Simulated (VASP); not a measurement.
# Fe (P6_3/mmc) in VASP: further runs

The runs below take Fe through relaxation of shape and atoms at fixed volume, with PBEsol.

All numbers are computed with VASP 6.6.1; they aren't measurements. Logs are shortened: lines on timing, memory, paths and dates and some standing lists are left out, and cuts for length are marked.

### Step 1. The cell of the first run

It takes space group P6_3/mmc (No. 194, hexagonal). Conventional cell: a = 2.353 Å, b = 2.353 Å, c = 3.726 Å, α = 90.00°, β = 90.00°, γ = 120.00°. Fe (site symmetry -6m2) has 12 Fe at 2.31 to 2.35 Å within 3.0 Å.

This isn't the form of Fe at room conditions, which is bcc.

### Step 2. Relaxation of shape and atoms at fixed volume, PBEsol (8.93 Å³/atom)

Contents of INCAR:

```
ALGO     = Normal         # electronic algorithm
EDIFF    = 1E-7           # SCF threshold, eV
EDIFFG   = -0.01          # ionic threshold
ENCUT    = 600            # plane-wave cutoff, eV
GGA      = PS             # functional
GGA_COMPAT= F            
IBRION   = 2              # ionic algorithm
ISIF     = 4              # what is computed and relaxed
ISMEAR   = 0              # smearing method
LASPH    = T              # aspherical terms in the spheres
LCHARG   = F              # write CHGCAR
LREAL    = F              # projectors in reciprocal space
LWAVE    = F              # write WAVECAR
NELM     = 120            # most SCF steps
NELMIN   = 4            
NSW      = 50             # ionic steps
PREC     = Accurate       # precision mode
SIGMA    = 0.1            # smearing width, eV
```

Contents of KPOINTS:

```
k-points
0
Gamma
  21 21 6
```

Contents of POSCAR:

```
Fe
1.0
    2.3527992329      0.0000000003      0.0000000000
   -1.1763996167      2.0375839055      0.0000000000
    0.0000000000      0.0000000000      7.4516356117
Fe
4
Direct
    0.3333333333      0.6666666667      0.1250000000
    0.6666666667      0.3333333333      0.3750000000
    0.3333333333      0.6666666667      0.6250000000
    0.6666666667      0.3333333333      0.8750000000
```

Potentials or basis: VASP PAW PBE potentials, release 64 (Fe).

The run is started by

```bash
$ cat potpaw_PBE.64/Fe/POTCAR > POTCAR
$ mpirun -np 1 vasp_std > vasp.out
```

OUTCAR:

```text
EDIFF = 1E-7
   EDIFFG = -0.01
   ENCUT = 600
   GGA = PS
   IBRION = 2
   ISIF = 4
   ISMEAR = 0
   LASPH = T
   LREAL = F
   NELM = 120
   NELMIN = 4
   NSW = 50
   PREC = Accurate

 ion  position               nearest neighbor table
   1  0.333  0.667  0.125-   2 2.31   4 2.31   2 2.31   4 2.31   2 2.31   4 2.31
   2  0.667  0.333  0.375-   1 2.31   3 2.31   1 2.31   3 2.31   1 2.31   3 2.31
   3  0.333  0.667  0.625-   2 2.31   4 2.31   2 2.31   4 2.31   2 2.31   4 2.31
   4  0.667  0.333  0.875-   1 2.31   3 2.31   1 2.31   3 2.31   1 2.31   3 2.31

  LATTYP: Found a hexagonal cell.
 ALAT       =     2.3527992329
 C/A-ratio  =     3.1671361957

  Lattice vectors:

 A1 = (   2.3527992329,   0.0000000003,   0.0000000000)
 A2 = (  -1.1763996167,   2.0375839055,   0.0000000000)
 A3 = (   0.0000000000,   0.0000000000,   7.4516356117)

Analysis of symmetry for initial positions (statically):
=====================================================================
 Subroutine PRICEL returns following result:

  LATTYP: Found a hexagonal cell.
 ALAT       =     2.3527992329
 C/A-ratio  =     1.5835680978

  Lattice vectors:

 A1 = (   2.3527992329,   0.0000000003,   0.0000000000)
 A2 = (  -1.1763996167,   2.0375839055,   0.0000000000)
 A3 = (   0.0000000000,   0.0000000000,   3.7258178059)

   2 primitive cells build up your supercell.

 Routine SETGRP: Setting up the symmetry group for a
 hexagonal supercell.

 Subroutine GETGRP returns: Found 24 space group operations
 (whereof 12 operations were pure point group operations)
 out of a pool of 24 trial point group operations.

The static configuration has the point symmetry D_3d.
 The point group associated with its full space group is D_6h.

Analysis of symmetry for dynamics (positions and initial velocities):
=====================================================================
 Subroutine PRICEL returns following result:

  LATTYP: Found a hexagonal cell.
 ALAT       =     2.3527992329
 C/A-ratio  =     1.5835680978

  Lattice vectors:

 A1 = (   2.3527992329,   0.0000000003,   0.0000000000)
 A2 = (  -1.1763996167,   2.0375839055,   0.0000000000)
 A3 = (   0.0000000000,   0.0000000000,   3.7258178059)

   2 primitive cells build up your supercell.

 Routine SETGRP: Setting up the symmetry group for a
[... 105 lines left out ...]
   ENCUT  =  600.0 eV  44.10 Ry    6.64 a.u.   4.70  4.70 14.88*2*pi/ulx,y,z
   NELM   =    120;   NELMIN=  4; NELMDL= -5     # of ELM steps
   EDIFF  = 0.1E-06   stopping-criterion for ELM
   LREAL  =      F    real-space projection
   EDIFFG = -.1E-01   stopping-criterion for IOM
   NSW    =     50    number of steps for IOM
   IBRION =      2    ionic relax: 0-MD 1-quasi-New 2-CG
   NFREE  =      1    steps in history (QN), initial steepest desc. (CG)
   ISIF   =      4    stress and relaxation
   ISYM   =      2    0-nonsym 1-usesym 2-fastsym
   POTIM  = 0.5000    time-step for ionic-motion
   TEBEG  =    0.0;   TEEND  =   0.0 temperature during run
   PSTRESS=    0.0 pullay stress
   NELECT =      32.0000    total number of electrons
   NUPDOWN=      -1.0000    fix difference up-down
   EMIN   =  10.00;   EMAX   =-10.00  energy-range for DOS
   EFERMI =   0.00;   METHOD = LEGACY
   ISMEAR =     0;   SIGMA  =   0.10  broadening in eV -4-tet -1-fermi 0-gaus
   EFERMI_NEDOS =   21; number of points for ismear=-14 and -15
   IALGO  =     38    algorithm
   IMIX   =      4    mixing-type and parameters
     AMIX     =   0.40;   BMIX     =  1.00
     AMIX_MAG =   1.60;   BMIX_MAG =  1.00
  volume/ion in A,a.u.               =       8.93        60.27
  Fermi-wavevector in a.u.,A,eV,Ry     =   1.578123  2.982220 33.884928  2.490472
  Thomas-Fermi vector in A             =   2.678701
   LORBIT       =      0    0 simple, 1 ext, 2 COOP (PROOUT), +10 PAW based schemes
   GGA     = PS    functional components
   LHFCALC =     F    Hartree Fock is set to
   AEXX    =    0.0000 exact exchange contribution
   IVDW    =     0    specifies the selected vdW correction
   LEPSILON=     F    determine dielectric tensor
   LRPA    =     F    only Hartree local field effects (RPA)
 conjugate gradient relaxation of ions
 non-spin polarized calculation
 Gauss-broadening in eV      SIGMA  =   0.10
  energy-cutoff  :      600.00
  volume of cell :       35.72
 maximum number of plane-waves:      1209
 NGX is ok and might be reduce to    20
   NGX =  9   NGY =  9   NGZ = 29

 number of electron      32.0000021 magnetization

 Free energy of the ion-electron system (eV)
  ---------------------------------------------------
  ext. energy  EPLUGINS =         0.00000000
  ---------------------------------------------------
  free energy    TOTEN  =       -35.38106462 eV

  energy without entropy =      -35.35745603  energy(sigma->0) =      -35.36926033

 E-fermi :   8.3402     XC(G=0): -14.7422

 val. band max:        8.3398223997   @ k =   0.2381   0.0476   0.1667
 cond. band min:       8.3412880305   @ k =   0.0952   0.0952   0.3333
 fundamental gap:      0.0014656308
 Fermi energy:         8.3402400026

 k-point     1 :       0.0000    0.0000    0.0000
  band No.  band energies     occupation
      1      -1.3885      2.00000
      2       1.2369      2.00000
      3       1.2369      2.00000
      4       2.5246      2.00000
      5       5.8486      2.00000
      6       5.8486      2.00000
[... 541 lines left out ...]
     19       8.8641      0.00000
     20       8.8641      0.00000

 [... further k-points ...]

------------------------ aborting loop because EDIFF is reached ----------------------------------------

  FORCE on cell =-STRESS in cart. coord.  units (eV):
  Direction    XX          YY          ZZ          XY          YZ          ZX
  --------------------------------------------------------------------------------------
  -------------------------------------------------------------------------------------
  Total        8.2611750      8.2611750      8.3151554      0.0000000      0.0000000      0.0000000
  in kB      370.5104178    370.5104177    372.9314170      0.0000000      0.0000000      0.0000000
  external PRESSURE =     371.3174175 kB  Pullay stress =       0.0000000 kB

 VOLUME and BASIS-vectors are now :
 -----------------------------------------------------------------------------
  energy-cutoff  :      600.00
  volume of cell :       35.72
      direct lattice vectors                 reciprocal lattice vectors
     2.352799233  0.000000000  0.000000000     0.425025640  0.245388668  0.000000000
    -1.176399617  2.037583906  0.000000000    -0.000000000  0.490777335  0.000000000
     0.000000000  0.000000000  7.451635612     0.000000000  0.000000000  0.134198725

 POSITION                                       TOTAL-FORCE (eV/Angst)
 -----------------------------------------------------------------------------------
     -0.00000      1.35839      0.93145         0.000000     -0.000000      0.000000
      1.17640      0.67919      2.79436        -0.000000      0.000000      0.000000
     -0.00000      1.35839      4.65727         0.000000     -0.000000      0.000000
      1.17640      0.67919      6.52018         0.000000      0.000000      0.000000
 -----------------------------------------------------------------------------------
    total drift:                                0.000000     -0.000000     -0.000000

  FREE ENERGIE OF THE ION-ELECTRON SYSTEM (eV)
  ---------------------------------------------------
  free  energy   TOTEN  =       -35.3810646250 eV

  energy  without entropy=      -35.3574560332  energy(sigma->0) =      -35.36926033

 reached required accuracy - stopping structural energy minimisation
```

OSZICAR:

```text
N       E                     dE             d eps       ncg     rms          rms(c)
DAV:   1     0.251582881682E+03    0.25158E+03   -0.15675E+04  7688   0.248E+03
DAV:   2    -0.177264103384E+02   -0.26931E+03   -0.25852E+03  7704   0.439E+02
DAV:   3    -0.404617438440E+02   -0.22735E+02   -0.21107E+02 11680   0.157E+02
DAV:   4    -0.417765244140E+02   -0.13148E+01   -0.11901E+01 10780   0.360E+01
DAV:   5    -0.418327044783E+02   -0.56180E-01   -0.54478E-01 10136   0.516E+00    0.303E+01
DAV:   6    -0.356946324176E+02    0.61381E+01   -0.47601E+01  9480   0.107E+02    0.142E+00
DAV:   7    -0.354674493857E+02    0.22718E+00   -0.12284E+00  9388   0.168E+01    0.160E+00
DAV:   8    -0.354019869552E+02    0.65462E-01   -0.29079E-02 10564   0.181E+00    0.871E-01
DAV:   9    -0.353811659614E+02    0.20821E-01   -0.18631E-02 10924   0.884E-01    0.136E-01
DAV:  10    -0.353811196208E+02    0.46341E-04   -0.15393E-03  8592   0.631E-01    0.411E-02
DAV:  11    -0.353810619907E+02    0.57630E-04   -0.43713E-05 11104   0.774E-02    0.651E-03
DAV:  12    -0.353810643743E+02   -0.23836E-05   -0.58031E-07  8156   0.751E-03    0.830E-04
DAV:  13    -0.353810646864E+02   -0.31208E-06   -0.60147E-08  4584   0.382E-03    0.652E-04
DAV:  14    -0.353810646250E+02    0.61400E-07   -0.42873E-08  4240   0.348E-03
   1 F= -.35381065E+02 E0= -.35369260E+02  d E =-.353811E+02
```

Run time: 4.8 min. Hardware: 1 thread of Oxide Virtual Turin-like, shared host; peak memory 0.23 GiB.

Results:

```
Free energy             : -35.3811 eV
Pressure after relaxing : 37.1 GPa
```

Stress tensor (GPa, compression positive):
```
37.05  0.00  0.00
 0.00 37.05  0.00
 0.00  0.00 37.29
```

Final structure:
```
Fe
1.0
     2.35280    0.00000    0.00000
    -1.17640    2.03758    0.00000
     0.00000    0.00000    7.45164
Fe
4
Direct
  0.33333 0.66667 0.12500
  0.66667 0.33333 0.37500
  0.33333 0.66667 0.62500
  0.66667 0.33333 0.87500
```

Caveat: the highest band isn't always empty, so the run may have too few bands; the PAW data sets were made with another functional, which shifts forces and pressure a little; the run has no spin polarisation.

(Part 1 of 2 ends here.)

Checking the settings:

The output of one of the VASP runs behind these results (Fe, PBEsol, 21×21×6 mesh) holds a warning:

```
Your highest band is occupied at some k-points! Unless you are
performing a calculation for an insulator or semiconductor, without
unoccupied bands, you have included TOO FEW BANDS!! Please increase
the parameter NBANDS in file INCAR to ensure that the highest band
is unoccupied at all k-points. It is always recommended to include
a few unoccupied bands to accelerate the convergence of
molecular-dynamics runs (even for insulators or semiconductors),
since the presence of unoccupied bands improves wavefunction
prediction and helps to suppress 'band-crossings'.
```

With 20 bands the highest one wasn't always empty. A run without an empty band can't tell whether further states should be occupied, and if they should, its results are off.

So the calculation was run again with this line in the INCAR, and nothing else changed:

```
NBANDS = 28
```

The warning no longer appears.

|  | first run | second run |
| --- | --- | --- |
| energy per atom, σ → 0 (eV) | -8.8423 | -8.8423 |
| volume per atom, which ISIF = 4 holds fixed (Å³) | 8.93 | 8.93 |
| relaxed length of the first cell vector (Å) | 2.353 | 2.353 |
| relaxed length of the third cell vector (Å) | 7.452 | 7.452 |

Here the values hardly move, which could only be known by checking.

Both runs used VASP 6.6.1, the later one in a build with local bug fixes. The second took 138 s on one core of an Intel Xeon Platinum 8259CL, on a shared host.
